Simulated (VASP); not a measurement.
# Quasiparticle energies of HfS2 in VASP, part 2 of 4

Wanted: how far GW moves the Kohn-Sham levels of HfS2. The cell is of the CdI2 type, one of the forms listed for this formula. The start joins lattice constants measured in a paper with the fractional positions of a database entry.

VASP 6.6.1, plane waves and PAW; the level of theory is named at each step.

So far. Step 2 (Ground state): The cell has a gap of 0.991 eV on mesh and path. Spin-orbit coupling is left out, which can shift or reorder these edges. Step 3 (Empty bands): WAVECAR now holds 160 bands for 24 electrons. Its independent-particle dielectric tensor has xx, yy, zz = 12.6, 12.6, 7.8 on this mesh, which isn't tested for convergence in mesh or bands and lacks local fields.

### Step 4. G0W0, ENCUTGW 100, bands in the sums 160

This step: G0W0 on PBE; plane waves and PAW (Hf_sv_GW, S_GW) (VASP 6.6.1).

One pass of GW corrects the levels to first order, with G and W from the starting orbitals.

INCAR

```
SYSTEM = HfS2
PREC = Accurate
ENCUT = 330
ISMEAR = 0
SIGMA = 0.01
LREAL = .FALSE.
GGA = PE
NBANDS = 160
LASPH = .TRUE.
ALGO = EVGW0
NELMGW = 1
ENCUTGW = 100
NOMEGA = 48
PRECFOCK = Fast
NBANDSGW = 24
LWAVE = .FALSE.
LCHARG = .FALSE.
```

POSCAR

```
HfS2
1.0
    3.6350000000      0.0000000000      0.0000000000
   -1.8175000000      3.1480020000      0.0000000000
    0.0000000000      0.0000000000      5.8500000000
Hf S
1 2
Direct
    0.0000000000      0.0000000000      0.0000000000
    0.6666666700      0.3333333300      0.7531927088
    0.3333333300      0.6666666700      0.2468072912
```

KPOINTS

```
Automatic mesh
0
Gamma
6 6 4
0 0 0
```

Potentials, in the order of the species: Hf_sv_GW and S_GW (PBE family, release 64).

On the command line:

```console
> mpirun -np 8 vasp_std
```

Output:

```text
[banner, memory and clock lines left out]
running    8 mpi-ranks, on    1 nodes
 distrk:  each k-point on    8 cores,    1 groups
 distr:  one band on    1 cores,    8 groups

 POSCAR found type information on POSCAR HfS
 POSCAR found :  2 types and       3 ions
 [... a notice as in an earlier step ...]

|                                                                             |
|           W    W    AA    RRRRR   N    N  II  N    N   GGGG   !!!           |
|           W    W   A  A   R    R  NN   N  II  NN   N  G    G  !!!           |
|           W    W  A    A  R    R  N N  N  II  N N  N  G       !!!           |
|           W WW W  AAAAAA  RRRRR   N  N N  II  N  N N  G  GGG   !            |
|           WW  WW  A    A  R   R   N   NN  II  N   NN  G    G                |
|           W    W  A    A  R    R  N    N  II  N    N   GGGG   !!!           |
|                                                                             |
|     The default for ENCUTGWSOFT is different in this version of VASP.       |
|     please manually set ENCUTGWSOFT =100 in the INCAR file.                 |
|                                                                             |

 LDA part: xc-table for (Slater+PW92), standard interpolation
 found WAVECAR, reading the header
 POSCAR, INCAR and KPOINTS ok, starting setup
 FFT: planning ... GRIDC
 FFT: planning ... GRID_SOFT
 FFT: planning ... GRID
 reading WAVECAR
 the WAVECAR file was read successfully
 initial charge from wavefunction
 available memory per node:     25.29 GB, setting MAXMEM to     25900

 The Fermi energy was updated, please check that it is located mid-gap
 values below the HOMO (VB) or above the LUMO (CB) will cause erroneous energies
 E-fermi :   5.1878

 calculate exact exchange contribution
 the WAVEDER file was read successfully
|                                                                             |
|           W    W    AA    RRRRR   N    N  II  N    N   GGGG   !!!           |
|           W    W   A  A   R    R  NN   N  II  NN   N  G    G  !!!           |
|           W    W  A    A  R    R  N N  N  II  N N  N  G       !!!           |
|           W WW W  AAAAAA  RRRRR   N  N N  II  N  N N  G  GGG   !            |
|           WW  WW  A    A  R   R   N   NN  II  N   NN  G    G                |
|           W    W  A    A  R    R  N    N  II  N    N   GGGG   !!!           |
|                                                                             |
|     Automatic setting of frequency mesh for GW failed. Frequency mesh       |
|     properly not suitable for determining QP energies. Consider             |
|     increasing number of kpoints.                                           |
|                                                                             |

energies w=
    0.000    0.000    0.933    0.000    1.863    0.000    2.785    0.000
    3.696    0.000    4.594    0.000    5.477    0.000    6.344    0.000
    7.195    0.000    8.030    0.000    8.850    0.000    9.657    0.000
   10.452    0.000   11.238    0.000   12.017    0.000   12.792    0.000
   13.566    0.000   14.343    0.000   15.124    0.000   15.916    0.000
   16.721    0.000   17.543    0.000   18.389    0.000   19.263    0.000
   20.172    0.000   21.124    0.000   22.125    0.000   23.188    0.000
   24.322    0.000   25.542    0.000   26.866    0.000   28.314    0.000
   29.914    0.000   31.697    0.000   33.708    0.000   36.000    0.000
   38.651    0.000   41.758    0.000   45.466    0.000   49.973    0.000
   55.582    0.000   62.759    0.000   72.270    0.000   85.463    0.000
  104.957    0.000  136.591    0.000  196.584    0.000  353.071    0.000
 responsefunction array rank=     168
 LDA part: xc-table for (Slater+PW92), standard interpolation

 min. memory requirement per mpi rank    220.0 MB, per node   1759.6 MB

 allocating   6 responsefunctions rank=   168
 shmem allocating  48 responsefunctions rank=   168
 response function shared by NCSHMEM nodes    1
 Doing            6  frequencies on each core in blocks of           48
NQ=   1    0.0000    0.0000    0.0000,
|.........|.........|.........|.........|.........|.........|.........|.........
 performed        695000 updates of chi_q(r,r)
 total number of BLAS operations        101.45 Gflops
NQ=   2    0.1667    0.0000    0.0000,
|.........|.........|.........|.........|.........|.........|.........|.........
 performed       2082000 updates of chi_q(r,r)
 total number of BLAS operations        347.79 Gflops
NQ=   3    0.3333    0.0000    0.0000,
|.........|.........|.........|.........|.........|.........|.........|.........
 performed       3469000 updates of chi_q(r,r)
 total number of BLAS operations        587.57 Gflops
NQ=   4    0.5000    0.0000    0.0000,
|.........|.........|.........|.........|.........|.........|.........|.........
 performed       4448000 updates of chi_q(r,r)
 total number of BLAS operations        788.26 Gflops
NQ=   5    0.1667    0.1667    0.0000,
|.........|.........|.........|.........|.........|.........|.........|.........
 performed       5835000 updates of chi_q(r,r)
 total number of BLAS operations       1041.27 Gflops
NQ=   6    0.3333    0.1667    0.0000,
|.........|.........|.........|.........|.........|.........|.........|.........
 performed       7452000 updates of chi_q(r,r)
 total number of BLAS operations       1348.13 Gflops
NQ=   7    0.3333    0.3333    0.0000,
|.........|.........|.........|.........|.........|.........|.........|.........
 performed       8301000 updates of chi_q(r,r)
 total number of BLAS operations       1494.97 Gflops
NQ=   8    0.0000    0.0000    0.2500,
|.........|.........|.........|.........|.........|.........|.........|.........
 performed       9150000 updates of chi_q(r,r)
 total number of BLAS operations       1631.99 Gflops
NQ=   9    0.1667    0.0000    0.2500,
|.........|.........|.........|.........|.........|.........|.........|.........
 performed      10537000 updates of chi_q(r,r)
 total number of BLAS operations       1878.34 Gflops
NQ=  10    0.0000    0.1667    0.2500,
|.........|.........|.........|.........|.........|.........|.........|.........
 performed      11908000 updates of chi_q(r,r)
 total number of BLAS operations       2121.95 Gflops
NQ=  11    0.3333    0.0000    0.2500,
|.........|.........|.........|.........|.........|.........|.........|.........
 performed      13295000 updates of chi_q(r,r)
 total number of BLAS operations       2374.95 Gflops
NQ=  12    0.0000    0.3333    0.2500,
|.........|.........|.........|.........|.........|.........|.........|.........
 performed      14666000 updates of chi_q(r,r)
 total number of BLAS operations       2625.15 Gflops
NQ=  13    0.5000    0.0000    0.2500,
|.........|.........|.........|.........|.........|.........|.........|.........
 performed      16053000 updates of chi_q(r,r)
 total number of BLAS operations       2881.52 Gflops
NQ=  14    0.1667    0.1667    0.2500,
|.........|.........|.........|.........|.........|.........|.........|.........
 performed      17670000 updates of chi_q(r,r)
 total number of BLAS operations       3176.54 Gflops
NQ=  15    0.3333    0.1667    0.2500,
|.........|.........|.........|.........|.........|.........|.........|.........
 performed      19287000 updates of chi_q(r,r)
 total number of BLAS operations       3475.49 Gflops
NQ=  16   -0.1667    0.5000    0.2500,
|.........|.........|.........|.........|.........|.........|.........|.........
 performed      20904000 updates of chi_q(r,r)
 total number of BLAS operations       3774.44 Gflops
NQ=  17    0.3333    0.3333    0.2500,
|.........|.........|.........|.........|.........|.........|.........|.........
 performed      21845000 updates of chi_q(r,r)
 total number of BLAS operations       3972.13 Gflops
NQ=  18    0.0000    0.0000    0.5000,
|.........|.........|.........|.........|.........|.........|.........|.........
 performed      22540000 updates of chi_q(r,r)
 total number of BLAS operations       4084.37 Gflops
NQ=  19    0.1667    0.0000    0.5000,
|.........|.........|.........|.........|.........|.........|.........|.........
 performed      23927000 updates of chi_q(r,r)
 total number of BLAS operations       4327.42 Gflops
NQ=  20    0.3333    0.0000    0.5000,
|.........|.........|.........|.........|.........|.........|.........|.........
 performed      25314000 updates of chi_q(r,r)
 total number of BLAS operations       4583.78 Gflops
NQ=  21    0.5000    0.0000    0.5000,
|.........|.........|.........|.........|.........|.........|.........|.........
 performed      26293000 updates of chi_q(r,r)
 total number of BLAS operations       4764.91 Gflops
NQ=  22    0.1667    0.1667    0.5000,
|.........|.........|.........|.........|.........|.........|.........|.........
 performed      27680000 updates of chi_q(r,r)
 total number of BLAS operations       5007.96 Gflops
NQ=  23    0.3333    0.1667    0.5000,
|.........|.........|.........|.........|.........|.........|.........|.........
 performed      29297000 updates of chi_q(r,r)
 total number of BLAS operations       5322.85 Gflops
NQ=  24    0.3333    0.3333    0.5000,
|.........|.........|.........|.........|.........|.........|.........|.........
 performed      30146000 updates of chi_q(r,r)
 total number of BLAS operations       5501.18 Gflops
 resolving degeneracies of screened two electron integrals

 calculate QP shifts <psi_nk| G(iteration)W_0 |psi_nk>: iteration 1
 entering main loop
```

Elapsed: 4.1 min, on 8 MPI ranks of Intel Xeon 6975P-C (Granite Rapids), shared host; peak memory 2.1 GiB.

From OUTCAR (step 4):

```text
The static configuration has the point symmetry D_3d.

 Found     24 irreducible k-points:

   k-points           NKPTS =     24   k-points in BZ     NKDIM =    144   number of bands    NBANDS=    160

   NELECT =      24.0000    total number of electrons

 E-fermi :   5.1878

 QP shifts <psi_nk| G(iteration)W_0 |psi_nk>: iteration 1
 for sc-GW calculations column KS-energies equals QP-energies in previous step
 and V_xc(KS)=  KS-energies - (<T + V_ion + V_H > + <T+V_H+V_ion>^1  + <V_x>^1)
 k-point   1 :       0.0000    0.0000    0.0000
  band No.  KS-energies  QP-energies   sigma(KS)   V_xc(KS)     V^pw_x(r,r')   Z            occupation Imag(sigma)
    ...
      9       1.8340       1.2477     -14.0715     -13.2920     -16.5416       0.7523       2.0000       0.4096
     10       4.5413       4.0436     -14.3424     -13.6922     -15.9579       0.7654       2.0000       0.2338
     11       4.5413       4.0436     -14.3424     -13.6922     -15.9579       0.7654       2.0000       0.2338
     12       4.6891       4.1821     -14.1478     -13.4819     -15.7914       0.7613       2.0000       0.2462
     13       6.5819       7.2994     -11.9954     -12.9219      -7.7569       0.7744       0.0000      -0.3311
     14       6.5819       7.2994     -11.9954     -12.9219      -7.7569       0.7744       0.0000      -0.3311
     15       7.2078       7.8755     -11.6680     -12.5359      -7.2817       0.7693       0.0000      -0.3775
     16       9.9741      10.8580     -12.5474     -13.6892      -8.4611       0.7742       0.0000      -0.3682
    ...

 k-point   2 :       0.1667    0.0000    0.0000
  band No.  KS-energies  QP-energies   sigma(KS)   V_xc(KS)     V^pw_x(r,r')   Z            occupation Imag(sigma)
    ...
      9       1.9883       1.4003     -14.1326     -13.3515     -16.5905       0.7528       2.0000       0.3998
     10       2.9620       2.3519     -13.6179     -12.8163     -15.5506       0.7611       2.0000       0.3145
     11       3.9299       3.4218     -14.0112     -13.3470     -15.6221       0.7649       2.0000       0.2494
     12       4.5696       4.0698     -14.1307     -13.4730     -15.8431       0.7599       2.0000       0.2531
     13       6.4704       7.1051     -11.7274     -12.5459      -7.6895       0.7754       0.0000      -0.3134
     14       7.3225       8.0492     -12.2881     -13.2318      -7.9120       0.7700       0.0000      -0.3726
     15       7.6571       8.3615     -11.9064     -12.8212      -7.4798       0.7700       0.0000      -0.3945
     16       9.6498      10.4044     -11.7509     -12.7139      -7.6223       0.7836       0.0000      -0.3468
    ...

 k-point   3 :       0.3333    0.0000    0.0000
  band No.  KS-energies  QP-energies   sigma(KS)   V_xc(KS)     V^pw_x(r,r')   Z            occupation Imag(sigma)
    ...
      9       1.5816       0.8384     -13.5603     -12.5747     -16.2884       0.7541       2.0000       0.4585
     10       2.1727       1.5911     -14.1782     -13.4055     -16.6291       0.7526       2.0000       0.3922
     11       3.3611       2.7605     -13.9151     -13.1261     -15.8744       0.7611       2.0000       0.2943
     12       3.5555       2.9836     -13.5939     -12.8385     -15.5436       0.7570       2.0000       0.3069
     13       6.0106       6.5577     -11.4993     -12.2030      -7.7759       0.7774       0.0000      -0.2769
     14       8.1884       9.0058     -12.4880     -13.5564      -7.5935       0.7650       0.0000      -0.4506
     15       8.4603       9.2396     -12.2919     -13.3091      -7.4369       0.7661       0.0000      -0.4660
     16      10.5754      11.3938     -12.1413     -13.1871      -7.7090       0.7825       0.0000      -0.4108
    ...

[... 7 parts as in an earlier step ...]

[... 5 further parts left out ...]
```

Numbers from this step:

- quasiparticle gap on the mesh: 2.046 eV
- smallest direct quasiparticle gap on the mesh: 2.979 eV
- gap of the starting orbitals on the mesh: 0.9974 eV

GW takes the gap from 0.997 to 2.046 eV. Spin-orbit coupling is left out. The value holds for 160 bands, ENCUTGW = 100 eV and this mesh, and isn't shown to be converged in them. VASP warns that the automatic setting of its frequency mesh failed and advises more k points, so the value is in doubt.

### Step 5. Empty bands

This step: PBE; plane waves and PAW (Hf_sv_GW, S_GW) (VASP 6.6.1).

The empty bands are made again, for the run that follows.

INCAR

```
SYSTEM = HfS2
PREC = Accurate
ENCUT = 330
ISMEAR = 0
SIGMA = 0.01
LREAL = .FALSE.
GGA = PE
NBANDS = 256
LASPH = .TRUE.
ALGO = Exact
NELM = 1
LWAVE = .TRUE.
LCHARG = .FALSE.
LOPTICS = .TRUE.
NEDOS = 1000
CSHIFT = 0.1
```

POSCAR is that of step 4.

KPOINTS is that of step 4.

On the command line:

```console
> mpirun -np 8 vasp_std
```

Output:

```text
[banner, memory and clock lines left out]
running    8 mpi-ranks, on    1 nodes
[...]
[... a notice as in an earlier step ...]

 LDA part: xc-table for (Slater+PW92), standard interpolation
 found WAVECAR, reading the header
  number of bands has changed, file:    18 present:   256
  trying to continue reading WAVECAR, but it might fail
 POSCAR, INCAR and KPOINTS ok, starting setup
[...]
reading WAVECAR
 random initialization beyond band           18
 the WAVECAR file was read successfully
 initial charge from wavefunction
 entering main loop
       N       E                     dE             d eps       ncg     rms          rms(c)
DIA:   1    -0.256555579150E+02   -0.25656E+02    0.00000E+00     0   0.000E+00
   1 F= -.25655558E+02 E0= -.25655558E+02  d E =-.591196-134
 writing wavefunctions
 optical routines
 imaginary and real dielectric function
 recalculating local potential from charge density
 direction            1
 direction            2
 direction            3
```

It took 13 s on 8 MPI ranks; peak memory 1.5 GiB; 78 s of CPU time.

Parts of OUTCAR (step 5):

```text
  Total        0.3065910      0.3065909      0.6204973      0.0000000     -0.0000000      0.0000000
  in kB        7.3379490      7.3379474     14.8509824      0.0000000     -0.0000000      0.0000000
  external PRESSURE =       9.8422929 kB  Pullay stress =       0.0000000 kB

 POSITION                                       TOTAL-FORCE (eV/Angst)
 -----------------------------------------------------------------------------------
      0.00000      0.00000      0.00000         0.000000      0.000000     -0.000000
      1.81750      1.04933      4.40618        -0.000000      0.000000     -0.010291
     -0.00000      2.09867      1.44382         0.000000      0.000000      0.010291
 -----------------------------------------------------------------------------------
    total drift:                                0.000000      0.000000     -0.000000

  FREE ENERGIE OF THE ION-ELECTRON SYSTEM (eV)
  ---------------------------------------------------
  free  energy   TOTEN  =       -25.6555579150 eV

  energy  without entropy=      -25.6555579150  energy(sigma->0) =      -25.65555791

[... 1 part as in an earlier step ...]

[... 2 further parts left out ...]
[key lines of the parts left out:]
E-fermi :   4.8620
```

WAVECAR now holds 256 bands for 24 electrons.

### Rerun on a finer frequency grid

The log of the run of step 4 holds a warning that should have been acted on:

```text
 -----------------------------------------------------------------------------
|                                                                             |
|           W    W    AA    RRRRR   N    N  II  N    N   GGGG   !!!           |
|           W    W   A  A   R    R  NN   N  II  NN   N  G    G  !!!           |
|           W    W  A    A  R    R  N N  N  II  N N  N  G       !!!           |
|           W WW W  AAAAAA  RRRRR   N  N N  II  N  N N  G  GGG   !            |
|           WW  WW  A    A  R   R   N   NN  II  N   NN  G    G                |
|           W    W  A    A  R    R  N    N  II  N    N   GGGG   !!!           |
|                                                                             |
|     Automatic setting of frequency mesh for GW failed. Frequency mesh       |
|     properly not suitable for determining QP energies. Consider             |
|     increasing number of kpoints.                                           |
|                                                                             |
 -----------------------------------------------------------------------------
```

With NOMEGA = 48 and the range left to VASP, the grid reaches 353 eV, and near 10 eV its points lie 0.79 eV apart. Its first step, 0.93 eV, is too large beside a starting gap of 1.00 eV. The warning suggests more k points, but the grid itself can be refined on the same mesh. A coarse grid also brings a wide broadening, because the default CSHIFT goes as OMEGAMAX/NOMEGA, and that shifts the quasiparticle levels.

The rerun takes more frequencies, sets the end of the grid's dense part (OMEGAMAX), and fixes CSHIFT so that grid and broadening can be tested one at a time. After a fresh ground state and empty bands, the GW step runs with these changes:

```diff
-NOMEGA = 48
+NOMEGA = 384
+MAXMEM = 1400
+OMEGAMAX = 30
+CSHIFT = 0.2
```

MAXMEM only caps each rank's memory. One finer run alone wouldn't show convergence, so it is part of a series:

| run | NOMEGA | OMEGAMAX (eV) | CSHIFT (eV) | spacing near 10 eV (eV) | grid warning | gap (eV) | wall time |
| --- | --- | --- | --- | --- | --- | --- | --- |
| first run | 48 | default | default | 0.79 | yes | 2.046 | 4.1 min |
| the same again | 48 | default | default | 0.79 | yes | 2.046 | 5.2 min |
| test | 192 | 30 | 0.4 | 0.31 | no | 1.854 | 7.1 min |
| test | 192 | 30 | 0.2 | 0.31 | no | 1.833 | 9 min |
| rerun | 384 | 30 | 0.2 | 0.15 | no | 1.832 | 8.5 min |

Doubling the grid from 192 to 384 points moves the gap by 1 meV, and the warning is gone. Halving the broadening from 0.4 to 0.2 eV moves it by 21 meV. So the frequency integration is now good to about 0.02 eV. The first run was on 8 MPI ranks of Intel Xeon 6975P-C (Granite Rapids), shared host. The new runs used another build of VASP 6.6.1, on 8 MPI ranks of AMD EPYC (Zen 4) in a virtual machine, shared host.

The quasiparticle gap on this mesh is 1.83 eV, not 2.05 eV: the first grid put it 0.21 eV (12 %) too high. The GW correction to the starting gap is +0.83 eV in place of +1.05 eV. The smallest direct gap goes from 2.98 to 2.75 eV. Anything else that rests on VASP's first quasiparticle levels still carries the first grid's error. Convergence in the bands, the response cutoff and the k mesh is a separate matter, which this test doesn't settle.

[end of part 2 of 4]

[Lines on the potential files, build, host, timing and source positions are cut from VASP's logs without a mark.]

[Logs are printed without paths, hosts, clocks, repeated set-up lines and the standing remarks that a program may print on its own settings, such as how far it seeks lower states.]

[Hosts, paths, dates, database ids (printed as entryN), source tags and the programs' standing remarks are cut or masked in the printed files.]

[Pressures printed for these runs are not shown converged in the cutoff: they can be off by several GPa and have the wrong sign.]

[In band tables of VASP the shares of atoms and orbitals are scaled to a sum of 1 inside the atoms' spheres.]
